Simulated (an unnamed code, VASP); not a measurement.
# Ag3As in two plane-wave programs, part 2 of 3

Aim: how closely do two programs agree when they are given the same cell, functional and k mesh? The cell is generated by rule, not measured, and may not be a known phase. The cell is taken from a series of runs on this material, whose earlier steps may have relaxed, scaled, displaced or heated it; both programs get it as it stands.

VASP 6.6.1 and the unnamed code.

So far: Set-up; VASP: zone-centre phonons, PBE.

**2. VASP: zone-centre phonons, PBE (continued)**

Level of this step: PBE; plane waves and PAW (As, Ag); invented cell (VASP).

Parts of OUTCAR (step 2):

```text
ion  position               nearest neighbor table
   1  0.000  0.000  0.071-   3 2.51   3 2.52   4 2.54   2 2.54   4 2.54   2 2.54
   2  0.500  0.000  0.939-   1 2.54   1 2.54   3 3.07   3 3.07   4 3.46   4 3.46   4 3.46   4 3.46

  LATTYP: Found a simple tetragonal cell.
 ALAT       =     4.8948230176
 C/A-ratio  =     1.0274215595

 Subroutine GETGRP returns: Found  8 space group operations
 (whereof  8 operations were pure point group operations)

The static configuration has the point symmetry C_4v.

 Found     40 irreducible k-points:

   k-points           NKPTS =     40   k-points in BZ     NKDIM =     40   number of bands    NBANDS=     25

   dimension x,y,z NGX =    36 NGY =   36 NGZ =   40
   dimension x,y,z NGXF=    72 NGYF=   72 NGZF=   80

   ENCUT  =  500.0 eV  36.75 Ry    6.06 a.u.   8.92  8.92  9.17*2*pi/ulx,y,z

   NELECT =      38.0000    total number of electrons

 k-points in reciprocal lattice and weights: Automatic mesh
   0.00000000  0.00000000  0.00000000       0.005
   0.16666667  0.00000000  0.00000000       0.019
   0.33333333  0.00000000  0.00000000       0.019
   0.50000000  0.00000000  0.00000000       0.009
   0.16666667  0.16666667  0.00000000       0.019
   0.33333333  0.16666667  0.00000000       0.037
   0.50000000  0.16666667  0.00000000       0.019
   0.33333333  0.33333333  0.00000000       0.019
   0.50000000  0.33333333  0.00000000       0.019
[...]
0.50000000  0.33333333  0.50000000       0.019
   0.50000000  0.50000000  0.50000000       0.005

 average (electrostatic) potential at core
       1 -51.8371       2 -76.1096       3 -76.3209       4 -76.1096

  Total        0.0259212      0.0259212      0.0241472      0.0000000      0.0000000      0.0000000
  in kB        0.3446718      0.3446718      0.3210836      0.0000000      0.0000000      0.0000000
  external PRESSURE =       0.3368091 kB  Pullay stress =       0.0000000 kB

[...]
4.894823018  0.000000000  0.000000000     0.204297478  0.000000000  0.000000000
     0.000000000  4.894823018  0.000000000     0.000000000  0.204297478  0.000000000
     0.000000000  0.000000000  5.029046698     0.000000000  0.000000000  0.198844843

 POSITION                                       TOTAL-FORCE (eV/Angst)
 -----------------------------------------------------------------------------------
      0.00000      0.00000      0.35687         0.000000     -0.000000      0.006278
      2.44741      0.00000      4.72430        -0.000000     -0.000000     -0.001084
      0.00000      0.00000      2.86539        -0.000000     -0.000000     -0.004111
      0.00000      2.44741      4.72430        -0.000000      0.000000     -0.001084
 -----------------------------------------------------------------------------------
    total drift:                                0.000000      0.000000      0.000618

 MACROSCOPIC STATIC DIELECTRIC TENSOR (including local field effects in DFT)
 ------------------------------------------------------
           8.296985    -0.000000     0.000000
          -0.000000     8.296985    -0.000000
           0.000000     0.000000     8.148420
 ------------------------------------------------------

 PIEZOELECTRIC TENSOR (including local field effects)  for field in x, y, z        (C/m^2)
          XX          YY          ZZ          XY          YZ          ZX
  --------------------------------------------------------------------------------
  x     0.00000     0.00000     0.00000     0.00000     0.00000    -0.12756
  y     0.00000     0.00000     0.00000     0.00000    -0.12756     0.00000
  z    -0.05940    -0.05940     0.24050     0.00000     0.00000     0.00000

 BORN EFFECTIVE CHARGES (including local field effects) (in |e|, cummulative output)
 ---------------------------------------------------------------------------------
 ion    1
    1    -1.15331     0.00000     0.00000
    2     0.00000    -1.15331    -0.00000
    3     0.00000    -0.00000    -0.94431
 ion    2
    1     1.10300     0.00000     0.00000
    2     0.00000     0.05628    -0.00000
    3     0.00000     0.00000    -0.22462
 ion    3
    1    -0.00597     0.00000     0.00000
    2     0.00000    -0.00597     0.00000
    3     0.00000     0.00000     1.39356
 ion    4
    1     0.05628     0.00000     0.00000
    2     0.00000     1.10300     0.00000
    3     0.00000     0.00000    -0.22462

 Eigenvectors and eigenvalues of the dynamical matrix
 ----------------------------------------------------

   1 f  =    7.691951 THz    48.329954 2PiTHz  256.575870 cm-1    31.811339 meV
             X         Y         Z           dx          dy          dz
      0.000000  0.000000  0.356873    -0.000000   -0.000000    0.799092
      2.447412  0.000000  4.724297     0.000000   -0.000000   -0.033286
      0.000000  0.000000  2.865393     0.000000   -0.000000   -0.599363
      0.000000  2.447412  4.724297    -0.000000    0.000000   -0.033286

   2 f  =    6.780349 THz    42.602190 2PiTHz  226.168101 cm-1    28.041258 meV
             X         Y         Z           dx          dy          dz
      0.000000  0.000000  0.356873    -0.002365   -0.730422   -0.000000
      2.447412  0.000000  4.724297     0.002204   -0.018692    0.000000
      0.000000  0.000000  2.865393    -0.000172   -0.053158    0.000000
      0.000000  2.447412  4.724297    -0.000061    0.680660    0.000000

   3 f  =    6.780349 THz    42.602190 2PiTHz  226.168101 cm-1    28.041258 meV
             X         Y         Z           dx          dy          dz
      0.000000  0.000000  0.356873     0.730422   -0.002365    0.000000
      2.447412  0.000000  4.724297    -0.680660   -0.000061   -0.000000
      0.000000  0.000000  2.865393     0.053158   -0.000172   -0.000000
      0.000000  2.447412  4.724297     0.018692    0.002204   -0.000000

   4 f  =    2.343574 THz    14.725109 2PiTHz   78.173210 cm-1     9.692238 meV
             X         Y         Z           dx          dy          dz
      0.000000  0.000000  0.356873    -0.000000    0.000000   -0.416761
      2.447412  0.000000  4.724297    -0.000000    0.000000    0.477407
      0.000000  0.000000  2.865393     0.000000    0.000000   -0.608667
      0.000000  2.447412  4.724297    -0.000000    0.000000    0.477407

   5 f  =    1.675019 THz    10.524455 2PiTHz   55.872620 cm-1     6.927319 meV
             X         Y         Z           dx          dy          dz
      0.000000  0.000000  0.356873     0.000000    0.000000   -0.000000
      2.447412  0.000000  4.724297     0.000000    0.000000   -0.707107
      0.000000  0.000000  2.865393    -0.000000    0.000000   -0.000000
      0.000000  2.447412  4.724297     0.000000    0.000000    0.707107

   6 f  =    0.018455 THz     0.115955 2PiTHz    0.615588 cm-1     0.076323 meV
             X         Y         Z           dx          dy          dz
      0.000000  0.000000  0.356873    -0.246550   -0.372531    0.000000
      2.447412  0.000000  4.724297    -0.292698   -0.464922    0.000000
      0.000000  0.000000  2.865393    -0.251911   -0.380631    0.000000
      0.000000  2.447412  4.724297    -0.307697   -0.442260    0.000000

   7 f  =    0.018455 THz     0.115955 2PiTHz    0.615588 cm-1     0.076323 meV
             X         Y         Z           dx          dy          dz
      0.000000  0.000000  0.356873    -0.372531    0.246550   -0.000000
      2.447412  0.000000  4.724297    -0.442260    0.307697   -0.000000
      0.000000  0.000000  2.865393    -0.380631    0.251911   -0.000000
      0.000000  2.447412  4.724297    -0.464922    0.292698   -0.000000

   8 f/i=    0.001452 THz     0.009124 2PiTHz    0.048438 cm-1     0.006006 meV
             X         Y         Z           dx          dy          dz
      0.000000  0.000000  0.356873     0.000000   -0.000000   -0.433315
      2.447412  0.000000  4.724297     0.000000   -0.000000   -0.520552
      0.000000  0.000000  2.865393     0.000000   -0.000000   -0.519893
      0.000000  2.447412  4.724297     0.000000   -0.000000   -0.520552

   9 f/i=    0.243032 THz     1.527018 2PiTHz    8.106689 cm-1     1.005101 meV
             X         Y         Z           dx          dy          dz
      0.000000  0.000000  0.356873     0.156870   -0.030184   -0.000000
      2.447412  0.000000  4.724297     0.114808   -0.088153   -0.000000
      0.000000  0.000000  2.865393    -0.846530    0.162883   -0.000000
      0.000000  2.447412  4.724297     0.458145   -0.022090   -0.000000

  10 f/i=    0.243032 THz     1.527018 2PiTHz    8.106689 cm-1     1.005101 meV
             X         Y         Z           dx          dy          dz
      0.000000  0.000000  0.356873    -0.030184   -0.156870    0.000000
      2.447412  0.000000  4.724297    -0.022090   -0.458145    0.000000
      0.000000  0.000000  2.865393     0.162883    0.846530    0.000000
      0.000000  2.447412  4.724297    -0.088153   -0.114808    0.000000

  11 f/i=    1.256998 THz     7.897951 2PiTHz   41.928941 cm-1     5.198524 meV
             X         Y         Z           dx          dy          dz
      0.000000  0.000000  0.356873    -0.471976   -0.136499   -0.000000
      2.447412  0.000000  4.724297    -0.472337    0.190699   -0.000000
      0.000000  0.000000  2.865393     0.205340    0.059386   -0.000000
      0.000000  2.447412  4.724297     0.659384   -0.136604   -0.000000

  12 f/i=    1.256998 THz     7.897951 2PiTHz   41.928941 cm-1     5.198524 meV
             X         Y         Z           dx          dy          dz
      0.000000  0.000000  0.356873    -0.136499    0.471976    0.000000
      2.447412  0.000000  4.724297    -0.136604   -0.659384    0.000000
      0.000000  0.000000  2.865393     0.059386   -0.205340    0.000000
      0.000000  2.447412  4.724297     0.190699    0.472337    0.000000

 MACROSCOPIC STATIC DIELECTRIC TENSOR IONIC CONTRIBUTION
 ------------------------------------------------------
           0.223077    -0.000000    -0.000000
          -0.000000     0.223077    -0.000000
          -0.000000    -0.000000     0.387276
 ------------------------------------------------------

 ELASTIC MODULI CONTR FROM IONIC RELAXATION (kBar)
 Direction    XX          YY          ZZ          XY          YZ          ZX
 --------------------------------------------------------------------------------
 XX        -137.7918    -39.7153    -19.0680      0.0000     -0.0000     -0.0000
 YY         -39.7153   -137.7918    -19.0680      0.0000     -0.0000     -0.0000
 ZZ         -19.0680    -19.0680     -4.7244      0.0000      0.0000     -0.0000
 XY           0.0000      0.0000      0.0000      0.0000      0.0000      0.0000
 YZ          -0.0000     -0.0000      0.0000      0.0000    -28.2260      0.0000
 ZX          -0.0000     -0.0000     -0.0000      0.0000      0.0000    -33.1355
 --------------------------------------------------------------------------------

 PIEZOELECTRIC TENSOR IONIC CONTR  for field in x, y, z        (C/m^2)
          XX          YY          ZZ          XY          YZ          ZX
  --------------------------------------------------------------------------------
  x     0.00000     0.00000     0.00000     0.00000    -0.00000     0.08090
  y     0.00000     0.00000    -0.00000     0.00000     0.07467    -0.00000
  z    -0.03842    -0.03842     0.00606     0.00000    -0.00000    -0.00000
```

With a direct gap this small, the dielectric response converges slowly with the mesh, so tensor and charges are uncertain; a mesh that holds the point of the least gap tends to give too large a tensor. With imaginary modes the cell is no minimum, so the ionic parts of its dielectric, piezoelectric and elastic tensors have no meaning.

**Going back: too coarse a k mesh for the dielectric tensor**

The dielectric tensor of VASP's phonon run of Ag3As at PBE with ENCUT = 500 comes from a 6×6×6 mesh. It converges far more slowly with the k mesh than the energy does, because the transitions with the least energy weigh most and often lie in a small part of the zone. VASP doesn't warn of that, so only denser meshes can show it.

The rerun has a denser mesh (without the modes, to save time). Changes to INCAR:

```diff
-IBRION = 8
-KPAR = 2
+KPAR = 1
```

KPOINTS:

```
Automatic mesh
0
Gamma
18 18 18
0 0 0
```

VASP rounds the bands to 32 for these ranks. The runs of the test:

| run | k mesh | ε∞ xx | ε∞ zz | Born charge xx of the first As (e) | Born charge zz of the first As (e) |
| --- | --- | --- | --- | --- | --- |
| first run | 6×6×6 | 8.297 | 8.148 | -1.153 | -0.944 |
| the same again | 6×6×6 | 8.297 | 8.148 | -1.153 | -0.944 |
| test | 9×9×9 | 7.686 | 7.784 | -1.008 | -0.872 |
| test | 12×12×12 | 7.592 | 7.745 | -0.990 | -0.866 |
| rerun | 18×18×18 | 7.573 | 7.740 | -0.987 | -0.865 |

The last step of the series changes these results by at most 0.019 in ε∞ and 0.003 e, which is about how well the rerun is converged in this setting. The first run was on 2 MPI ranks of AMD EPYC 9R45 (Zen 5), shared host. The new runs used another build of VASP 6.6.1, on 16 MPI ranks of AMD EPYC (Zen 3) in a virtual machine, shared host.

ε∞ xx goes from 8.297 to 7.573 (-8.7 %), ε∞ zz goes from 8.148 to 7.740 (-5.0 %) and the Born charge xx of the first As goes from -1.153 to -0.987 e (-14.4 %). The new values replace the first ones. Whatever else rests on the first run is still printed as it gave it, and may be off too.

(Continued in part 3 of 3.)

[Lines on the potential files, build, host, timing and source positions are cut from VASP's logs without a mark.]

[Logs are printed without paths, hosts, clocks, repeated set-up lines and the standing remarks that a program may print on its own settings, such as how far it seeks lower states.]

[Hosts, paths, dates, database ids (printed as entryN), source tags and the programs' standing remarks are cut or masked in the printed files.]

[VASP runs that did not converge can be left out without a line of their own.]
